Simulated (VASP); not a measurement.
Crystal: MgO2.

```
Mg O
1.0
    -2.15396    2.15396    2.62962
     2.15396   -2.15396    2.62962
     2.15396    2.15396   -2.62962
Mg O
2 4
Direct
  0.25000 0.25000 0.00000
  0.75000 0.75000 0.00000
  0.12124 0.62124 0.74249
  0.62124 0.87876 0.50000
  0.87876 0.37876 0.25751
  0.37876 0.12124 0.50000
```

This cell differs from its parent crystal: volume scaled by 0.91, then relaxed in part.

Base run:

| Property | Result |
| --- | --- |
| Program | VASP 6.6.1 |
| Functional | PBE |
| Potentials or basis | VASP PAW PBE potentials, release 64 (Mg_sv, O) |
| Cutoff | 600 eV |
| k mesh | 8 × 8 × 8 |
| Occupations | gaussian, width 0.02 eV |
| Spin | no spin polarisation |

Its results: band gap on the k mesh 2.96 eV, indirect (least direct gap 3.83 eV); pressure 16.2 GPa; largest force 0.142 eV/Å.

Problem. The run is repeated on the same cell with these changes: potentials or basis from VASP PAW PBE potentials, release 64 (Mg_sv, O) to VASP PAW PBE potentials, release 64 (Mg, O); cutoff from 600 eV to 520 eV; further incar settings from ALGO = Normal; EDIFF = 1e-06; NBANDS = 31 to ALGO = Normal; EDIFF = 1e-06; NBANDS = 23; valence electrons from 44 to 28. What comes out?

Solution. Band gap on the k mesh 2.95 eV, indirect (least direct gap 3.83 eV); pressure 15.7 GPa; largest force 0.190 eV/Å.

Caveats: the cutoff is under 1.25 times the usual one of these potentials, so pressure, stress and relaxed cells hold a basis-set (Pulay) error (some runs).

A k mesh can miss the band edges.

Of two timed runs behind this (PBE single point; inputs of 6 atoms), the shorter needed 73 s of wall time and the longer 81 s, on one MPI rank of AMD EPYC 9R45 (Zen 5) or Intel Xeon Platinum 8259CL (Skylake/Cascade Lake). Launch command: `mpirun -np 1 vasp_std > vasp.out`. The hosts were shared, so the times are rough.

A closer look at the VASP input:

There is a fault in the input of one of the VASP runs behind these results (MgO2, PBE, 8×8×8 mesh, Mg_sv). ENCUT = 600 eV leaves little margin over the default cutoff (ENMAX) of the Mg_sv potential. An incomplete basis shows most in the stress, where it acts as a false pressure (Pulay stress), and so also in a relaxed cell. The usual choice for stresses is about 1.3 times the largest ENMAX.

So the calculation was run again with this line in the INCAR, and nothing else changed:

```
ENCUT = 650
```

|  | first run | second run |
| --- | --- | --- |
| pressure (GPa) | 16.16 | 15.83 |
| gap on the k mesh (eV) | 2.96 | 2.96 |
| largest force on an atom (eV/Å) | 0.142 | 0.134 |

With the change the pressure falls by 0.33 GPa. As far as this setting goes, the second run's values are the better ones. The other settings and the input cell are as before, and weren't tested.

Both runs used VASP 6.6.1, the later one in a build with local bug fixes that don't change this comparison. The second took 59 s on one core of an Intel Xeon 6975P-C, on a shared host.
